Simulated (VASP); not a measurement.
Input of a VASP 6.6.1 run:

Contents of INCAR:

```
PREC     = Accurate       # precision mode
ENCUT    = 520            # plane-wave cutoff, eV
EDIFF    = 1E-6           # SCF threshold, eV
ISMEAR   = -1             # smearing method
SIGMA    = 0.1            # smearing width, eV
LREAL    = False          # projectors in reciprocal space
LASPH    = True           # aspherical terms in the spheres
NELM     = 150            # most SCF steps
ALGO     = Normal         # electronic algorithm
ISIF     = 2              # what is computed and relaxed
LWAVE    = False          # write WAVECAR
LCHARG   = False          # write CHGCAR
ISPIN    = 2              # spin polarisation
MAGMOM   = 0 9.1 9.1 9.1  # initial moments
LORBIT   = 11             # projections on sites
LMAXMIX  = 6              # l up to which the mixer works
GGA      = PE             # functional
NBANDS   = 42             # bands
```

Contents of KPOINTS:

```
Automatic mesh
0
Gamma
  4 4 4
```

Contents of POSCAR:

```
CsEu3
1.0
    0.0000000000      4.9224607635      4.9224607635
    4.9224607635      0.0000000000      4.9224607635
    4.9224607635      4.9224607635      0.0000000000
Cs Eu
1 3
Direct
    0.0000000000      0.0000000000      0.0000000000
    0.2500000000      0.2500000000      0.2500000000
    0.7500000000      0.7500000000      0.7500000000
    0.5000000000      0.5000000000      0.5000000000
```

Potentials or basis: VASP PAW PBE potentials, release 64 (Cs_sv, Eu).

The run is started by

```console
$ cat potpaw_PBE.64/Cs_sv/POTCAR potpaw_PBE.64/Eu/POTCAR > POTCAR
$ mpirun -np 1 vasp_std > vasp.out
```

**Question.** Estimate the pressure.

**Answer.** -0.9 GPa.

**Question.** Estimate the net moment.

**Answer.** 22.31 μB per cell.

Caveat: the highest band isn't always empty, so the run may have too few bands. The state reached can hang on the start; a lower one may exist.

The PBE single point behind this (4 atoms in its input) needed 14 min (wall time) on one MPI rank of Intel Xeon Platinum 8488C (Sapphire Rapids). The host was shared with other jobs.

Refining the calculation:

The output of the VASP run above holds a warning:

```
Your highest band is occupied at some k-points! Unless you are
performing a calculation for an insulator or semiconductor, without
unoccupied bands, you have included TOO FEW BANDS!! Please increase
the parameter NBANDS in file INCAR to ensure that the highest band
is unoccupied at all k-points. It is always recommended to include
a few unoccupied bands to accelerate the convergence of
molecular-dynamics runs (even for insulators or semiconductors),
since the presence of unoccupied bands improves wavefunction
prediction and helps to suppress 'band-crossings'.
```

With 42 bands the highest one wasn't always empty. A run without an empty band can't tell whether further states should be occupied, and if they should, its results are off.

So the calculation was run again with this line in the INCAR, and nothing else changed:

```
NBANDS = 59
```

The warning no longer appears.

|  | first run | second run |
| --- | --- | --- |
| energy per atom, σ → 0 (eV) | -8.4853 | -8.4826 |
| pressure (GPa) | -0.91 | -0.91 |
| size of the cell's net moment (μB) | 22.31 | 22.46 |

With the change the net moment rises by 0.15 μB and the energy per atom rises by 0.0027 eV. As far as this setting goes, the second run's values are the better ones. The other settings and the input cell are as before, and weren't tested.

Both runs used VASP 6.6.1, the later one in a build with local bug fixes that don't change this comparison. The second took 11 min on one core of an Intel Xeon 6975P-C, on a shared host.
